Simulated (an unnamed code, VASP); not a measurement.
# SiTe2: VASP beside the unnamed code

Wanted: the spread between two codes on one cell, functional and k mesh. The cell is taken from a series of runs on this material, whose earlier steps may have relaxed, scaled, displaced or heated it; both programs get it as it stands.

Main program and level: unnamed code; plane waves, with VASP 6.6.1 beside it; PBE.

## 1. Set-up

The cell holds 3 atoms: 1 Si and 2 Te. Cell: a = 3.471 Å, b = 3.552 Å, c = 31.000 Å, α = 90.0°, β = 90.0°, γ = 119.3°. Vacuum lies along c.

## 2. VASP: zone-centre phonons, PBE

Second derivatives magnify differences that forces hide, and they need a tight electronic threshold.

Lines of VASP's logs that name or quote its potential files are left out.

The input, INCAR:

```
SYSTEM = SiTe2
PREC = Accurate
ENCUT = 500
EDIFF = 1E-08
NELM = 120
ISMEAR = 1
SIGMA = 0.2
LREAL = .FALSE.
ALGO = Normal
GGA = PE
NBANDS = 14
LORBIT = 11
LWAVE = .FALSE.
LCHARG = .FALSE.
ISIF = 2
LDIPOL = .TRUE.
IDIPOL = 3
DIPOL = 0.5 0.5 0.323
LVHAR = .TRUE.
IBRION = 8
LASPH = .TRUE.
GGA_COMPAT = .FALSE.
NELMDL = -8
KPAR = 2
```

The input, POSCAR:

```
SiTe2
1.0
    3.4707000028      0.0000000000      0.0000000000
   -1.7353500014      3.0986746096      0.0000000000
    0.0000000000      0.0000000000     31.0000000000
Si Te
1 2
Direct
    0.3378589118      0.6757178234      0.3225806452
    0.6644038775      0.3288077548      0.3846168955
    0.6644038775      0.3288077548      0.2605443949
```

The input, KPOINTS:

```
Automatic mesh
0
Gamma
15 15 1
0 0 0
```

The projector-augmented-wave data sets are Si and Te (PBE family, release 64).

Run with:

```sh
$ mpirun -np 2 vasp_std
```

Numbers of over 12 decimals in the logs are rounded to 6 here.

Output:

```text
[banner, memory and clock lines left out]
running    2 mpi-ranks, on    1 nodes
 distrk:  each k-point on    1 cores,    2 groups
 distr:  one band on    1 cores,    1 groups

 POSCAR found type information on POSCAR SiTe
 POSCAR found :  2 types and       3 ions
 LDA part: xc-table for (Slater+PW92), standard interpolation
 POSCAR, INCAR and KPOINTS ok, starting setup
 FFT: planning ... GRIDC
 FFT: planning ... GRID_SOFT
 FFT: planning ... GRID
 WAVECAR not read
 entering main loop
       N       E                     dE             d eps       ncg     rms          rms(c)
DAV:   1     0.102609920135E+03    0.10261E+03   -0.43077E+03  1792   0.738E+02
DAV:   2    -0.140698301159E+01   -0.10402E+03   -0.94908E+02  2960   0.124E+02
DAV:   3    -0.106589534825E+02   -0.92520E+01   -0.91275E+01  2374   0.465E+01
DAV:   4    -0.109126345445E+02   -0.25368E+00   -0.25293E+00  2480   0.954E+00
DAV:   5    -0.109210939702E+02   -0.84594E-02   -0.84587E-02  2780   0.184E+00
DAV:   6    -0.109212782536E+02   -0.18428E-03   -0.18428E-03  2674   0.190E-01
DAV:   7    -0.109212820438E+02   -0.37903E-05   -0.37901E-05  2872   0.300E-02
DAV:   8    -0.109212821125E+02   -0.68624E-07   -0.68827E-07  2670   0.312E-03    0.907E+00
DAV:   9    -0.108247155851E+02    0.96567E-01   -0.12906E-01  2260   0.268E+00    0.499E+00
DAV:  10    -0.108132924914E+02    0.11423E-01   -0.45800E-02  2498   0.120E+00    0.796E-01
DAV:  11    -0.108126557418E+02    0.63675E-03   -0.30192E-03  2476   0.346E-01    0.281E-01
DAV:  12    -0.108120256732E+02    0.63007E-03   -0.71856E-04  2382   0.150E-01    0.106E-01
DAV:  13    -0.108119805578E+02    0.45115E-04   -0.55692E-05  2570   0.514E-02    0.211E-02
DAV:  14    -0.108119503948E+02    0.30163E-04   -0.99539E-05  2368   0.429E-02    0.285E-02
[...]
DAV:  21    -0.108123159249E+02   -0.78903E-05   -0.27121E-07  2238   0.140E-03    0.318E-04
DAV:  22    -0.108123167593E+02   -0.83441E-06   -0.44328E-09  2100   0.288E-04    0.342E-04
DAV:  23    -0.108123200515E+02   -0.32922E-05   -0.89686E-08  2044   0.741E-04    0.394E-04
DAV:  24    -0.108123205934E+02   -0.54186E-06   -0.32816E-09  1744   0.177E-04    0.263E-04
DAV:  25    -0.108123210219E+02   -0.42855E-06   -0.35742E-09  1560   0.185E-04    0.121E-04
DAV:  26    -0.108123210634E+02   -0.41502E-07    0.34226E-10  1822   0.538E-05    0.828E-05
DAV:  27    -0.108123211198E+02   -0.56396E-07    0.32055E-10  1384   0.482E-05    0.460E-05
DAV:  28    -0.108123211272E+02   -0.73817E-08    0.52606E-10  1636   0.187E-05
   1 F= -.10812321E+02 E0= -.10812135E+02  d E =-.558032E-03
 Linear response reoptimize wavefunctions to high precision
DAV:   1    -0.108123211305E+02   -0.32766E-08    0.53690E-10  1360   0.112E-05
DAV:   2    -0.108123211305E+02    0.14552E-10    0.53883E-10  1766   0.450E-06
 Linear response DOF=           6
 Linear response progress:
  Degree of freedom:   1/  6
       N       E                     dE             d eps       ncg     rms          rms(c)
RMM:   1    -0.155039541691E-01   -0.15504E-01    0.34318E-03  7214   0.704E-01
RMM:   2    -0.141292483723E-01    0.13747E-02   -0.87670E-04  4996   0.165E-01    0.601E-02
RMM:   3    -0.141219918414E-01    0.72565E-05   -0.37968E-05  5051   0.384E-02    0.343E-02
RMM:   4    -0.141355044036E-01   -0.13513E-04   -0.14633E-05  5167   0.235E-02    0.418E-03
RMM:   5    -0.141283368985E-01    0.71675E-05   -0.78953E-07  5443   0.603E-03    0.161E-03
RMM:   6    -0.141233952258E-01    0.49417E-05   -0.67004E-08  5520   0.146E-03    0.521E-04
RMM:   7    -0.141235999632E-01   -0.20474E-06   -0.40316E-09  5502   0.503E-04    0.118E-04
RMM:   8    -0.141241739628E-01   -0.57400E-06    0.88301E-09  5695   0.168E-04    0.292E-05
RMM:   9    -0.141240657476E-01    0.10822E-06    0.97138E-09  5679   0.557E-05    0.109E-05
RMM:  10    -0.141240370521E-01    0.28696E-07    0.39503E-09  5858   0.164E-05    0.235E-06
RMM:  11    -0.141240405103E-01   -0.34582E-08    0.17142E-10  5538   0.762E-06    0.378E-07
 first order change of Fermi-energy  -0.83479E-04
 force on displaced ion       1 direction 1 :  -2.080   0.002   0.000
 Linear response progress:
  Degree of freedom:   2/  6
       N       E                     dE             d eps       ncg     rms          rms(c)
RMM:   1    -0.161482907495E-01   -0.16148E-01    0.45328E-03  4124   0.725E-01
RMM:   2    -0.145536650854E-01    0.15946E-02   -0.99135E-04  2876   0.174E-01    0.644E-02
RMM:   3    -0.145398477146E-01    0.13817E-04   -0.39378E-05  2880   0.395E-02    0.368E-02
RMM:   4    -0.145455373318E-01   -0.56896E-05   -0.12033E-05  2968   0.222E-02    0.431E-03
RMM:   5    -0.145429412835E-01    0.25960E-05   -0.68570E-07  3153   0.554E-03    0.170E-03
RMM:   6    -0.145391986362E-01    0.37426E-05   -0.68465E-08  3091   0.144E-03    0.428E-04
RMM:   7    -0.145394971290E-01   -0.29849E-06   -0.55083E-09  3161   0.478E-04    0.121E-04
RMM:   8    -0.145400201665E-01   -0.52304E-06    0.37030E-10  3140   0.178E-04    0.348E-05
RMM:   9    -0.145399602127E-01    0.59954E-07    0.27815E-09  3229   0.585E-05    0.145E-05
RMM:  10    -0.145398866854E-01    0.73527E-07    0.48873E-10  3259   0.278E-05    0.587E-06
RMM:  11    -0.145398961868E-01   -0.95013E-08   -0.13925E-09  3312   0.161E-05    0.394E-06
 first order change of Fermi-energy  -0.12440E+00
[...]
RMM:   4    -0.304972976236E-01    0.10244E-01   -0.23568E-03  3410   0.146E-01    0.787E-02
RMM:   5    -0.305469593719E-01   -0.49662E-04   -0.35467E-04  3049   0.688E-02    0.267E-02
RMM:   6    -0.305498258729E-01   -0.28665E-05   -0.95649E-06  3098   0.175E-02    0.145E-02
RMM:   7    -0.305922511542E-01   -0.42425E-04   -0.68505E-06  3296   0.112E-02    0.298E-03
RMM:   8    -0.305932803313E-01   -0.10292E-05   -0.60718E-07  3190   0.282E-03    0.180E-03
RMM:   9    -0.306085663613E-01   -0.15286E-04   -0.88142E-07  3250   0.288E-03    0.961E-04
RMM:  10    -0.306168380883E-01   -0.82717E-05   -0.73617E-07  3187   0.210E-03    0.522E-04
RMM:  11    -0.306217092202E-01   -0.48711E-05   -0.47859E-07  3309   0.154E-03    0.276E-04
RMM:  12    -0.306245849495E-01   -0.28757E-05   -0.58778E-07  3381   0.144E-03    0.184E-04
RMM:  13    -0.306238394785E-01    0.74547E-06   -0.20250E-07  3476   0.534E-04    0.121E-04
RMM:  14    -0.306234201841E-01    0.41929E-06   -0.17871E-07  3424   0.326E-04    0.565E-05
RMM:  15    -0.306227332134E-01    0.68697E-06   -0.75969E-08  3472   0.248E-04    0.485E-05
RMM:  16    -0.306222388627E-01    0.49435E-06   -0.48842E-08  3463   0.108E-04    0.247E-05
RMM:  17    -0.306219869609E-01    0.25190E-06   -0.30148E-08  3382   0.423E-05    0.517E-06
RMM:  18    -0.306219033388E-01    0.83622E-07   -0.10606E-08  3360   0.187E-05    0.229E-06
RMM:  19    -0.306218946810E-01    0.86577E-08   -0.74912E-09  3068   0.108E-05    0.138E-06
 first order change of Fermi-energy  -0.17233E-01
 force on displaced ion       1 direction 3 :   0.000   0.001   1.416
 Linear response progress:
  Degree of freedom:   4/  6
       N       E                     dE             d eps       ncg     rms          rms(c)
RMM:   1    -0.364375685271E-01   -0.36438E-01    0.22311E-02  7431   0.946E-01
RMM:   2    -0.358926308037E-01    0.54494E-03   -0.14740E-03  5137   0.244E-01    0.414E-02
RMM:   3    -0.358900797694E-01    0.25510E-05   -0.80026E-05  5142   0.544E-02    0.314E-02
RMM:   4    -0.358754335779E-01    0.14646E-04   -0.67395E-06  5443   0.168E-02    0.193E-02
RMM:   5    -0.358607703447E-01    0.14663E-04   -0.27557E-06  5261   0.112E-02    0.177E-03
RMM:   6    -0.358565520602E-01    0.42183E-05   -0.21734E-07  5697   0.270E-03    0.106E-03
RMM:   7    -0.358548751811E-01    0.16769E-05    0.15572E-07  5524   0.807E-04    0.669E-04
RMM:   8    -0.358527401532E-01    0.21350E-05   -0.27399E-08  5561   0.478E-04    0.143E-04
RMM:   9    -0.358529594717E-01   -0.21932E-06   -0.12973E-07  5832   0.123E-04    0.630E-05
RMM:  10    -0.358530789344E-01   -0.11946E-06    0.14511E-08  5836   0.446E-05    0.173E-05
RMM:  11    -0.358530864575E-01   -0.75231E-08    0.23643E-08  5868   0.148E-05    0.237E-06
 first order change of Fermi-energy  -0.10892E-03
 force on displaced ion       2 direction 1 :  -1.364  -0.008   0.002
 Linear response progress:
  Degree of freedom:   5/  6
       N       E                     dE             d eps       ncg     rms          rms(c)
RMM:   1    -0.375139085254E-01   -0.37514E-01    0.25655E-02  4246   0.967E-01
RMM:   2    -0.369908728114E-01    0.52304E-03   -0.16040E-03  2925   0.250E-01    0.437E-02
RMM:   3    -0.369925773672E-01   -0.17046E-05   -0.87182E-05  2897   0.566E-02    0.338E-02
RMM:   4    -0.369835087820E-01    0.90686E-05   -0.79737E-06  3095   0.178E-02    0.203E-02
RMM:   5    -0.369803181637E-01    0.31906E-05   -0.21793E-06  3007   0.112E-02    0.244E-03
RMM:   6    -0.369787600445E-01    0.15581E-05   -0.43724E-07  3152   0.295E-03    0.177E-03
RMM:   7    -0.369769768411E-01    0.17832E-05    0.69155E-08  3113   0.110E-03    0.715E-04
RMM:   8    -0.369754682859E-01    0.15086E-05    0.21474E-08  3200   0.491E-04    0.886E-05
RMM:   9    -0.369756496596E-01   -0.18137E-06   -0.76327E-09  3282   0.120E-04    0.568E-05
RMM:  10    -0.369757713821E-01   -0.12172E-06   -0.20810E-08  3205   0.505E-05    0.111E-05
RMM:  11    -0.369757800821E-01   -0.86999E-08   -0.23583E-09  3306   0.182E-05    0.463E-06
 first order change of Fermi-energy   0.62319E-01
 force on displaced ion       2 direction 2 :  -0.000  -1.536   0.123
 Linear response progress:
  Degree of freedom:   6/  6
       N       E                     dE             d eps       ncg     rms          rms(c)
RMM:   1    -0.921080776146E-01   -0.92108E-01    0.27958E-01  5200   0.165E+00
RMM:   2    -0.883983890160E-01    0.37097E-02   -0.47612E-03  3101   0.575E-01    0.334E-01
RMM:   3    -0.100775197652E+00   -0.12377E-01   -0.16879E-02  3629   0.383E-01    0.515E-01
RMM:   4    -0.775686460633E-01    0.23207E-01   -0.48925E-03  3568   0.221E-01    0.668E-02
RMM:   5    -0.775048623318E-01    0.63784E-04   -0.28416E-04  3145   0.665E-02    0.228E-02
RMM:   6    -0.775650175417E-01   -0.60155E-04   -0.93436E-06  3168   0.174E-02    0.161E-02
RMM:   7    -0.776879998383E-01   -0.12298E-03   -0.87123E-06  3283   0.126E-02    0.277E-03
RMM:   8    -0.777118032252E-01   -0.23803E-04   -0.43733E-07  3345   0.325E-03    0.213E-03
RMM:   9    -0.777792156000E-01   -0.67412E-04   -0.18733E-06  3141   0.456E-03    0.985E-04
RMM:  10    -0.777889261513E-01   -0.97106E-05   -0.14466E-07  3268   0.129E-03    0.774E-04
RMM:  11    -0.778175552796E-01   -0.28629E-04   -0.13180E-06  3173   0.289E-03    0.371E-04
RMM:  12    -0.778184259475E-01   -0.87067E-06   -0.50294E-08  3421   0.559E-04    0.279E-04
RMM:  13    -0.778212829311E-01   -0.28570E-05   -0.46139E-07  3428   0.112E-03    0.159E-04
RMM:  14    -0.778224988579E-01   -0.12159E-05   -0.38956E-07  3399   0.403E-04    0.107E-04
[...]
RMM:  20    -0.778182872441E-01    0.17074E-06   -0.26999E-08  3412   0.202E-05    0.599E-06
RMM:  21    -0.778182664104E-01    0.20834E-07   -0.26415E-08  3298   0.109E-05    0.380E-06
RMM:  22    -0.778182971431E-01   -0.30733E-07   -0.10180E-08  3114   0.753E-06    0.137E-06
RMM:  23    -0.778183392481E-01   -0.42105E-07   -0.88933E-09  2688   0.300E-06    0.933E-07
RMM:  24    -0.778183977858E-01   -0.58538E-07    0.25082E-10  2967   0.370E-06    0.117E-06
RMM:  25    -0.778184107873E-01   -0.13002E-07    0.62243E-10  2134   0.181E-06    0.444E-07
RMM:  26    -0.778184220385E-01   -0.11251E-07    0.10733E-10  2117   0.185E-06    0.279E-07
RMM:  27    -0.778184269830E-01   -0.49445E-08    0.11482E-09  1963   0.179E-06    0.702E-08
 first order change of Fermi-energy   0.67184E+00
 force on displaced ion       2 direction 3 :  -0.000   0.124  -6.946
 Linear response finished
```

OUTCAR, selected parts (step 2):

```text
ion  position               nearest neighbor table
   1  0.338  0.676  0.323-   3 2.79   2 2.79   3 2.80   3 2.80   2 2.80   2 2.80
   2  0.664  0.329  0.385-   1 2.79   1 2.80   1 2.80
   3  0.664  0.329  0.261-   1 2.79   1 2.80   1 2.80

  LATTYP: Found a base centered orthorhombic cell.
 ALAT       =     3.4707000028
 B/A-ratio  =     1.7856193892
 C/A-ratio  =     8.9319157447

 Subroutine GETGRP returns: Found  4 space group operations
 (whereof  2 operations were pure point group operations)

The static configuration has the point symmetry C_1h.
 The point group associated with its full space group is C_2v.

 Found     64 irreducible k-points:

   k-points           NKPTS =     64   k-points in BZ     NKDIM =     64   number of bands    NBANDS=     14

   dimension x,y,z NGX =    28 NGY =   28 NGZ =  240
   dimension x,y,z NGXF=    56 NGYF=   56 NGZF=  480

   ENCUT  =  500.0 eV  36.75 Ry    6.06 a.u.   6.33  6.48 56.52*2*pi/ulx,y,z

   NELECT =      16.0000    total number of electrons

 k-points in reciprocal lattice and weights: Automatic mesh
   0.00000000  0.00000000  0.00000000       0.004
   0.06666667  0.00000000  0.00000000       0.018
   0.13333333  0.00000000  0.00000000       0.018
   0.20000000 -0.00000000  0.00000000       0.018
   0.26666667  0.00000000  0.00000000       0.018
   0.33333333  0.00000000  0.00000000       0.018
   0.40000000  0.00000000  0.00000000       0.018
   0.46666667  0.00000000  0.00000000       0.018
   0.00000000  0.06666667  0.00000000       0.009
[...]
0.00000000  0.46666667  0.00000000       0.009
   0.06666667  0.46666667  0.00000000       0.009

 dipolmoment           0.000000      0.000000     -0.000000 electrons x Angstroem

 average (electrostatic) potential at core
       1 -91.8536       2 -96.5126       3 -96.5126

  Total        0.7962047      0.8138282      0.0202152      0.0000000      0.0000000      0.0000000
  in kB        3.8263139      3.9110070      0.0971478      0.0000000      0.0000000      0.0000000
  external PRESSURE =       2.6114896 kB  Pullay stress =       0.0000000 kB

  energy-cutoff  :      500.00
  volume of cell :      333.39
      direct lattice vectors                 reciprocal lattice vectors
     3.470700003  0.000000000  0.000000000     0.288126314  0.161359311  0.000000000
    -1.735350001  3.098674610  0.000000000     0.000000000  0.322718622  0.000000000
     0.000000000  0.000000000 31.000000000     0.000000000  0.000000000  0.032258065

 POSITION                                       TOTAL-FORCE (eV/Angst)
 -----------------------------------------------------------------------------------
      0.00000      2.09383     10.00000         0.000000     -0.000056      0.000000
      1.73535      1.01887     11.92312        -0.000000      0.000028      0.006553
      1.73535      1.01887      8.07688        -0.000000      0.000028     -0.006553
 -----------------------------------------------------------------------------------
    total drift:                               -0.000000      0.000074      0.000002

 Eigenvectors and eigenvalues of the dynamical matrix
 ----------------------------------------------------

   1 f  =    5.087391 THz    31.965020 2PiTHz  169.697098 cm-1    21.039749 meV
             X         Y         Z           dx          dy          dz
      0.000000  2.093830 10.000000     0.000000   -0.000000   -0.472037
      1.735350  1.018868 11.923124    -0.000000    0.007277    0.623328
      1.735350  1.018868  8.076876    -0.000000   -0.007277    0.623328

   2 f  =    5.067259 THz    31.838528 2PiTHz  169.025571 cm-1    20.956491 meV
             X         Y         Z           dx          dy          dz
      0.000000  2.093830 10.000000    -0.000000   -0.941464    0.000000
      1.735350  1.018868 11.923124     0.000000    0.220770   -0.089908
      1.735350  1.018868  8.076876    -0.000000    0.220770    0.089908

   3 f  =    4.482274 THz    28.162960 2PiTHz  149.512575 cm-1    18.537188 meV
             X         Y         Z           dx          dy          dz
      0.000000  2.093830 10.000000    -0.949093    0.000000   -0.000000
      1.735350  1.018868 11.923124     0.222736   -0.000000    0.000000
      1.735350  1.018868  8.076876     0.222736    0.000000    0.000000

   4 f  =    3.383908 THz    21.261718 2PiTHz  112.875006 cm-1    13.994711 meV
             X         Y         Z           dx          dy          dz
      0.000000  2.093830 10.000000    -0.000000   -0.120791   -0.000000
      1.735350  1.018868 11.923124     0.000000    0.028077    0.701368
      1.735350  1.018868  8.076876    -0.000000    0.028077   -0.701368

   5 f  =    1.834073 THz    11.523823 2PiTHz   61.178105 cm-1     7.585115 meV
             X         Y         Z           dx          dy          dz
      0.000000  2.093830 10.000000     0.000000    0.000000    0.002802
      1.735350  1.018868 11.923124    -0.000000   -0.707043    0.009315
      1.735350  1.018868  8.076876     0.000000    0.707043    0.009315

   6 f  =    1.798166 THz    11.298210 2PiTHz   59.980360 cm-1     7.436614 meV
             X         Y         Z           dx          dy          dz
      0.000000  2.093830 10.000000     0.000000    0.000000    0.000000
      1.735350  1.018868 11.923124     0.707107   -0.000000   -0.000000
      1.735350  1.018868  8.076876    -0.707107    0.000000    0.000000

   7 f/i=    0.000616 THz     0.003873 2PiTHz    0.020562 cm-1     0.002549 meV
             X         Y         Z           dx          dy          dz
      0.000000  2.093830 10.000000     0.314996    0.000000   -0.000000
      1.735350  1.018868 11.923124     0.671110    0.000000    0.000000
      1.735350  1.018868  8.076876     0.671110    0.000000   -0.000000

   8 f/i=    0.001274 THz     0.008003 2PiTHz    0.042485 cm-1     0.005267 meV
             X         Y         Z           dx          dy          dz
      0.000000  2.093830 10.000000    -0.000000    0.314730    0.000000
      1.735350  1.018868 11.923124    -0.000000    0.671172    0.000233
      1.735350  1.018868  8.076876    -0.000000    0.671172   -0.000233

   9 f/i=    4.824675 THz    30.314324 2PiTHz  160.933820 cm-1    19.953242 meV
             X         Y         Z           dx          dy          dz
      0.000000  2.093830 10.000000     0.000000    0.000000    0.881574
      1.735350  1.018868 11.923124     0.000000    0.006144    0.333730
      1.735350  1.018868  8.076876     0.000000   -0.006144    0.333730

 ELASTIC MODULI CONTR FROM IONIC RELAXATION (kBar)
 Direction    XX          YY          ZZ          XY          YZ          ZX
 --------------------------------------------------------------------------------
 XX         -31.0802    -11.0307    -67.2363      0.0000      0.0000      0.0000
 YY         -11.0307    -67.0555    -92.2639     -0.0000     -0.0000     -0.0000
 ZZ         -67.2363    -92.2639   -219.5530      0.0000     -0.0000      0.0000
 XY           0.0000     -0.0000      0.0000    -22.7270     -0.0000     -0.0000
 YZ           0.0000     -0.0000     -0.0000     -0.0000     -8.0550      0.0000
 ZX           0.0000     -0.0000      0.0000     -0.0000      0.0000    -84.4947
 --------------------------------------------------------------------------------

 vacuum level on the upper side and lower side of the slab         2.740         2.740
```

Energies printed during the response cycles are not total energies of the cell.

## A fault in the set-up: the dipole correction in a response run

The input of VASP's phonon run in step 2 combines linear response (IBRION = 8) with the dipole correction (LDIPOL). VASP doesn't warn of that, but in this version the combination can spoil the modes that move atoms along the normal. The modes show it: a free slab can be moved in any direction at no cost, so three of them must be zero, yet only two lie within 10 cm⁻¹ of zero.

The rerun leaves the dipole correction out. Changes to INCAR:

```diff
-LDIPOL = .TRUE.
-IDIPOL = 3
-DIPOL = 0.5 0.5 0.323
-LVHAR = .TRUE.
-KPAR = 2
+KPAR = 8
```

KPAR shares the k points among the ranks. Before and after:

| run | LDIPOL |
| --- | --- |
| first run | on |
| rerun | off |
| finite displacements | on |

The modes in cm⁻¹, with imaginary ones negative and each column sorted, so that a row need not be the same vibration throughout:

| no. | first run | rerun | finite displacements |
| --- | --- | --- | --- |
| 1 | -160.9 | 0.0 | 0.0 |
| 2 | 0.0 | 0.0 | 0.0 |
| 3 | 0.0 | 0.0 | 0.0 |
| 4 | 60.0 | 60.0 | 60.0 |
| 5 | 61.2 | 61.1 | 61.1 |
| 6 | 112.9 | 112.9 | 113.1 |
| 7 | 149.5 | 149.5 | 149.6 |
| 8 | 169.0 | 169.0 | 169.0 |
| 9 | 169.7 | 174.3 | 174.9 |

Finite displacements (IBRION = 6) are an independent check, and do work with the dipole correction. Row by row, the rerun and that check differ by at most 0.6 cm⁻¹. The first run was on 2 MPI ranks of AMD EPYC 7R43 (Zen 3), shared host. The new runs used another build of VASP 6.6.1, on 8 MPI ranks of AMD EPYC (Zen 4) in a virtual machine, shared host.

Row by row, the first run and the rerun differ most at no. 1 (-160.9 against 0.0 cm⁻¹). The new values replace the first ones. The other numbers above are still those of the first settings.

(Part 1 of 2 ends here.)

[Lines on the potential files, build, host, timing and source positions are cut from VASP's logs without a mark.]

[Logs are printed without paths, hosts, clocks, repeated set-up lines and the standing remarks that a program may print on its own settings, such as how far it seeks lower states.]

[Hosts, paths, dates, database ids (printed as entryN), source tags and the programs' standing remarks are cut or masked in the printed files.]

[VASP runs that did not converge can be left out without a line of their own.]
